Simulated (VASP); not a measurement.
# PbO (Litharge) (P4/nmm) in VASP: a series of runs, part 2 of 2

VASP 6.6.1. Earlier steps stand in the parts before.

**3. G0W0 quasiparticle levels, PBE**

Input file POSCAR:

```
PbO
1.0
    3.9900000000      0.0000000000      0.0000000000
    0.0000000000      3.9900000000      0.0000000000
    0.0000000000      0.0000000000      5.0100000000
Pb O
2 2
Direct
    0.5000000000      0.0000000000      0.7600000000
    0.0000000000      0.5000000000      0.2400000000
    0.5000000000      0.5000000000      0.0000000000
    0.0000000000      0.0000000000      0.0000000000
```

Input file INCAR.step1:

```
SYSTEM = PbO
PREC = Accurate
ENCUT = 500
EDIFF = 1E-8
ISMEAR = 0
SIGMA = 0.01
LREAL = .False.
LASPH = .True.
NELM = 100
ALGO = Fast
LWAVE = .True.
LCHARG = .False.
GGA = PE
KPAR = 4
```

Input file INCAR.step2:

```
SYSTEM = PbO
PREC = Accurate
ENCUT = 500
EDIFF = 1E-8
ISMEAR = 0
SIGMA = 0.01
LREAL = .False.
LASPH = .True.
NELM = 1
ALGO = Exact
LWAVE = .True.
LCHARG = .False.
GGA = PE
NBANDS = 354
LOPTICS = .True.
ISTART = 1
KPAR = 4
```

Input file INCAR.step3:

```
SYSTEM = PbO
PREC = Accurate
ENCUT = 500
EDIFF = 1E-8
ISMEAR = 0
SIGMA = 0.01
LREAL = .False.
LASPH = .True.
ALGO = EVGW0
LWAVE = .False.
LCHARG = .False.
GGA = PE
NELMGW = 1
NBANDS = 354
ENCUTGW = 150
NOMEGA = 50
PRECFOCK = Fast
ISTART = 1
NBANDSGW = 30
KPAR = 4
```

Input file KPOINTS:

```
regular mesh
0
Gamma
  4 4 2
  0 0 0
```

Potentials or basis: VASP PAW PBE potentials, release 64 (Pb_d_GW, O_GW).

Command:

```
cat potpaw_PBE.64/Pb_d_GW/POTCAR potpaw_PBE.64/O_GW/POTCAR > POTCAR
cp INCAR.step1 INCAR
mpirun -np 4 vasp_std > vasp.out
cp INCAR.step2 INCAR
mpirun -np 4 vasp_std > vasp.out
cp INCAR.step3 INCAR
mpirun -np 4 vasp_std > vasp.out
```

OUTCAR:

```text
SYSTEM = PbO
   PREC = Accurate
   ENCUT = 500
   EDIFF = 1E-8
   ISMEAR = 0
   LREAL = .False.
   LASPH = .True.
   GGA = PE
   NELMGW = 1
   ENCUTGW = 150
   PRECFOCK = Fast
   ISTART = 1

 ion  position               nearest neighbor table
   1  0.500  0.000  0.760-   3 2.33   4 2.33   3 2.33   4 2.33
   2  0.000  0.500  0.240-   3 2.33   4 2.33   4 2.33   3 2.33
   3  0.500  0.500  0.000-   1 2.33   2 2.33   1 2.33   2 2.33
   4  0.000  0.000  0.000-   1 2.33   2 2.33   2 2.33   1 2.33

  LATTYP: Found a simple tetragonal cell.
 ALAT       =     3.9900000000
 C/A-ratio  =     1.2556390977

  Lattice vectors:

 A1 = (   3.9900000000,   0.0000000000,   0.0000000000)
 A2 = (   0.0000000000,   3.9900000000,   0.0000000000)
 A3 = (   0.0000000000,   0.0000000000,   5.0100000000)

Analysis of symmetry for initial positions (statically):
=====================================================================
 Subroutine PRICEL returns:
 Original cell was already a primitive cell.

 Routine SETGRP: Setting up the symmetry group for a
 simple tetragonal supercell.

 Subroutine GETGRP returns: Found 16 space group operations
 (whereof  8 operations were pure point group operations)
 out of a pool of 16 trial point group operations.

The static configuration has the point symmetry D_2d.
 The point group associated with its full space group is D_4h.

Analysis of symmetry for dynamics (positions and initial velocities):
=====================================================================
 Subroutine PRICEL returns:
 Original cell was already a primitive cell.

 Routine SETGRP: Setting up the symmetry group for a
 simple tetragonal supercell.

 Subroutine GETGRP returns: Found 16 space group operations
 (whereof  8 operations were pure point group operations)
 out of a pool of 16 trial point group operations.

The dynamic configuration has the point symmetry D_2d.
 The point group associated with its full space group is D_4h.

 Subroutine INISYM returns: Found 16 space group operations
 (whereof  8 operations are pure point group operations),
 and found     1 'primitive' translations

----------------------------------------------------------------------------------------

                                     Primitive cell

  volume of cell :      79.7597

  direct lattice vectors                    reciprocal lattice vectors
     3.990000000  0.000000000  0.000000000     0.250626566  0.000000000  0.000000000
     0.000000000  3.990000000  0.000000000     0.000000000  0.250626566  0.000000000
     0.000000000  0.000000000  5.010000000     0.000000000  0.000000000  0.199600798

  length of vectors
     3.990000000  3.990000000  5.010000000     0.250626566  0.250626566  0.199600798

  position of ions in fractional coordinates (direct lattice)
     0.500000000  0.000000000  0.760000000
     0.000000000  0.500000000  0.240000000
     0.500000000  0.500000000  0.000000000
     0.000000000  0.000000000  0.000000000

  ion indices of the primitive-cell ions
   primitive index   ion index
                 1           1
                 2           2
                 3           3
                 4           4

----------------------------------------------------------------------------------------

 KPOINTS: regular mesh

Automatic generation of k-mesh.
 Grid dimensions read from file:
 generate k-points for:    4    4    2

 Generating k-lattice:

  Cartesian coordinates                     Fractional coordinates (reciprocal lattice)
     0.062656642  0.000000000  0.000000000     0.250000000  0.000000000  0.000000000
     0.000000000  0.062656642  0.000000000     0.000000000  0.250000000  0.000000000
     0.000000000  0.000000000  0.099800399     0.000000000  0.000000000  0.500000000

  Length of vectors
     0.062656642  0.062656642  0.099800399

  Shift w.r.t. Gamma in fractional coordinates (k-lattice)
     0.000000000  0.000000000  0.000000000

 Subroutine IBZKPT returns following result:
 ===========================================

 Found     12 irreducible k-points:

 Following reciprocal coordinates:
            Coordinates               Weight
  0.000000  0.000000  0.000000      1.000000
  0.250000  0.000000  0.000000      4.000000
  0.500000  0.000000  0.000000      2.000000
  0.250000  0.250000  0.000000      4.000000
  0.500000  0.250000  0.000000      4.000000
  0.500000  0.500000  0.000000      1.000000
  0.000000  0.000000  0.500000      1.000000
  0.250000  0.000000  0.500000      4.000000
  0.500000  0.000000  0.500000      2.000000
  0.250000  0.250000  0.500000      4.000000
  0.500000  0.250000  0.500000      4.000000
  0.500000  0.500000  0.500000      1.000000
   k-points           NKPTS =     12   k-points in BZ     NKDIM =     32   number of bands    NBANDS=    354
   number of dos      NEDOS =    301   number of ions     NIONS =      4
   total plane-waves  NPLWV =  36000
   dimension x,y,z NGX =    30 NGY =   30 NGZ =   40
   dimension x,y,z NGXF=    60 NGYF=   60 NGZF=   80
   ions per type =               2   2
   NGX,Y,Z   is equivalent  to a cutoff of  12.50, 12.50, 13.27 a.u.
   NGXF,Y,Z  is equivalent  to a cutoff of  25.00, 25.00, 26.55 a.u.
 SYSTEM =  PbO
   PREC   = accura    normal or accurate (medium, high low for compatibility)
   ISTART =      1    job   : 0-new  1-cont  2-samecut
   ICHARG =      0    charge: 1-file 2-atom 10-const
   ISPIN  =      1    spin polarized calculation?
   LNONCOLLINEAR =      F non collinear calculations
   LSORBIT =      F    spin-orbit coupling
   LASPH  =      T    aspherical Exc in radial PAW
   ENCUT  =  500.0 eV  36.75 Ry    6.06 a.u.   7.27  7.27  9.13*2*pi/ulx,y,z
   NELM   =     60;   NELMIN=  2; NELMDL=  0     # of ELM steps
   EDIFF  = 0.1E-07   stopping-criterion for ELM
   LREAL  =      F    real-space projection
   EDIFFG = 0.1E-06   stopping-criterion for IOM
   NSW    =      0    number of steps for IOM
   IBRION =     -1    ionic relax: 0-MD 1-quasi-New 2-CG
   NFREE  =      0    steps in history (QN), initial steepest desc. (CG)
   ISIF   =      0    stress and relaxation
   ISYM   =      3    0-nonsym 1-usesym 2-fastsym
   POTIM  = 0.5000    time-step for ionic-motion
   TEBEG  =    0.0;   TEEND  =   0.0 temperature during run
   PSTRESS=    0.0 pullay stress
   NELECT =      44.0000    total number of electrons
   NUPDOWN=      -1.0000    fix difference up-down
   EMIN   =  10.00;   EMAX   =-10.00  energy-range for DOS
   EFERMI =   0.00;   METHOD = LEGACY
   ISMEAR =     0;   SIGMA  =   0.01  broadening in eV -4-tet -1-fermi 0-gaus
   EFERMI_NEDOS =   21; number of points for ismear=-14 and -15
   IALGO  =     38    algorithm
   IMIX   =      4    mixing-type and parameters
     AMIX     =   0.40;   BMIX     =  1.00
     AMIX_MAG =   1.60;   BMIX_MAG =  1.00
  volume/ion in A,a.u.               =      19.94       134.56
  Fermi-wavevector in a.u.,A,eV,Ry     =   1.342655  2.537251 24.527541  1.802723
  Thomas-Fermi vector in A             =   2.470792
   LORBIT       =      0    0 simple, 1 ext, 2 COOP (PROOUT), +10 PAW based schemes
   GGA     = PE    functional components
   LHFCALC =     T    Hartree Fock is set to
   PRECFOCK=fast      Normal, Fast or Accurate (Low or Medium for compatibility)
   ENCUT4O =  -1.0   cutoff for four orbital integrals eV
   NKREDX  =     1    reduce k-point grid by
   NKREDY  =     1    reduce k-point grid by
   NKREDZ  =     1    reduce k-point grid by
   AEXX    =    1.0000 exact exchange contribution
   HFSCREEN=    0.0000 screening length (either q_TF or 0.3 A-1)
   HFSCREENC=   0.0000 screening length for correlation (either q_TF or 0.3 A-1)
   ENCUTFOCK=  -1.0 apply spherical cutoff to Coloumb kernel
   IVDW    =     0    specifies the selected vdW correction
   LEPSILON=     F    determine dielectric tensor
   LRPA    =     F    only Hartree local field effects (RPA)
   LRPAFORCE           =     F    calculate RPA forces
   ENCUTGW             = 150.0    cutoff for response function in eV
   ENCUTGWSOFT         = 120.0    soft cutoff for Coulomb kernel in GW response function in eV
   ENCUTLF             =  -1.0    cutoff for local field effects
   NELMGW              =     1    number of iterations in solving QP/BSE equation
   NELMHF              =     1    number of iterations in the inner HF iteration
   NKREDLFX            =     1    NKREDLFY  =   1   NKREDLFZ  =   1
 non-spin polarized calculation
 Gauss-broadening in eV      SIGMA  =   0.01
  energy-cutoff  :      500.00
  volume of cell :       79.76
 maximum number of plane-waves:      2051
 NGX is ok and might be reduce to    30
  NGX = 16; NGY = 16; NGZ = 20
   NGX = 15   NGY = 15   NGZ = 19
 maximum number of plane-waves:       344

 QP shifts <psi_nk| G(iteration)W_0 |psi_nk>: iteration 1
 for sc-GW calculations column KS-energies equals QP-energies in previous step
 and V_xc(KS)=  KS-energies - (<T + V_ion + V_H > + <T+V_H+V_ion>^1  + <V_x>^1)

 k-point   1 :       0.0000    0.0000    0.0000
  band No.  KS-energies  QP-energies   sigma(KS)   V_xc(KS)     V^pw_x(r,r')   Z            occupation Imag(sigma)

      1    -136.0587    -163.6455     -29.0781       5.4405     -36.1566       0.7992       2.0000       1.5105
      2    -136.0587    -163.6455     -29.0781       5.4405     -36.1566       0.7992       2.0000       1.5105
      3     -15.8578     -18.0703     -21.0302     -18.1088     -29.6232       0.7574       2.0000       2.6425
      4     -15.3384     -19.7641     -21.6312     -15.8527     -28.9388       0.7659       2.0000       2.0327
      5     -13.5681     -22.6733     -21.1217      -9.9685     -25.3202       0.8164       2.0000       1.0222
      6     -13.5681     -22.6733     -21.1217      -9.9685     -25.3202       0.8164       2.0000       1.0222
[... 22 lines left out ...]
     29       9.8631      10.2140      -8.5124      -8.9268      -4.5907       0.8466       0.0000      -0.7721
     30      10.4312      10.5943      -6.8211      -7.0111      -2.7216       0.8588       0.0000      -0.8003
[... 344 lines left out ...]
      1    -136.0587    -163.6395     -29.0775       5.4404     -36.1561       0.7990       2.0000       1.5106
      2    -136.0587    -163.6395     -29.0775       5.4404     -36.1561       0.7990       2.0000       1.5106
      3     -15.5040     -19.2126     -21.5744     -16.7085     -29.3374       0.7622       2.0000       2.2256
      4     -15.5040     -19.2126     -21.5744     -16.7085     -29.3374       0.7622       2.0000       2.2256
      5     -13.4467     -22.6133     -21.1087      -9.8488     -25.1836       0.8141       2.0000       0.9278
      6     -13.4467     -22.6133     -21.1087      -9.8488     -25.1836       0.8141       2.0000       0.9278
[... 22 lines left out ...]
     29      13.5331      13.7438      -8.5032      -8.7473      -4.1167       0.8627       0.0000      -0.8640
     30      13.5331      13.7438      -8.5032      -8.7473      -4.1167       0.8627       0.0000      -0.8640
```

Wall time 5.5 min (4 MPI ranks of Intel Xeon 6975P-C (Granite Rapids), shared host); peak memory 1.3 GiB.

Results:

```
Band gap on the k mesh, mean-field level : 1.15 eV, indirect (least direct gap 2.10 eV)
Quasiparticle gap                        : 2.23 eV
Least direct quasiparticle gap           : 2.83 eV
```

Caveat: the k mesh is coarse (spacing up to 0.63 Å⁻¹), so the values aren't converged; the cutoff is under 1.25 times the usual one of these potentials, so pressure, stress and relaxed cells hold a basis-set (Pulay) error; screening cutoff and mesh are small and nothing is extrapolated, so the quasiparticle values aren't converged; spin-orbit coupling is left out, which as a rule narrows the gap of such compounds by several tenths of an eV. A k mesh can miss the band edges.

**4. The reference run**

An earlier run on the cell as given: functional PBEsol; potentials or basis VASP PAW PBE potentials, release 64 (Pb_d, O); cutoff 520 eV; k mesh 7 × 7 × 6; occupations fermi-dirac, width 0.05 eV; no spin polarisation.

- Pressure: -0.8 GPa
- Largest force: 0.288 eV/Å
- Band gap on the k mesh: 1.37 eV, indirect (least direct gap 2.29 eV)

Checking the settings:

The output of one of the VASP runs behind these results (step 3: PbO, PBE, 4×4×2 mesh) holds a warning:

```
Automatic setting of frequency mesh for GW failed. Frequency mesh
properly not suitable for determining QP energies. Consider
increasing number of kpoints.
```

The frequency grid, with NOMEGA = 50 and OMEGAMAX left to VASP, is too coarse for a Kohn–Sham gap of 1.15 eV. The warning speaks of k-points, but it appears when OMEGAMAX/NOMEGA is more than about half the Kohn–Sham gap, and a denser frequency grid ends it on the same k mesh.

So the calculation was run again with these lines in the INCAR, all else as before:

```
NOMEGA = 96
OMEGAMAX = 30
```

The warning no longer appears. A third run, with NOMEGA = 192, tests whether that is enough.

|  | first run | second run | third run |
| --- | --- | --- | --- |
| quasiparticle gap (eV) | 2.23 | 1.60 | 1.59 |
| least direct quasiparticle gap (eV) | 2.83 | 2.09 | 2.07 |

The coarse grid made the gap 0.63 eV wider than the second run's. Refining further moves it by only 0.01 eV, so about 1.59 eV is the value to keep from these settings. The k mesh, the bands and the response cutoff are unchanged, so this says nothing about their convergence.

All runs used VASP 6.6.1, the later ones in a build with local bug fixes that don't change this comparison. The second took 18 min on one core of an Intel Xeon 6975P-C, on a shared host.
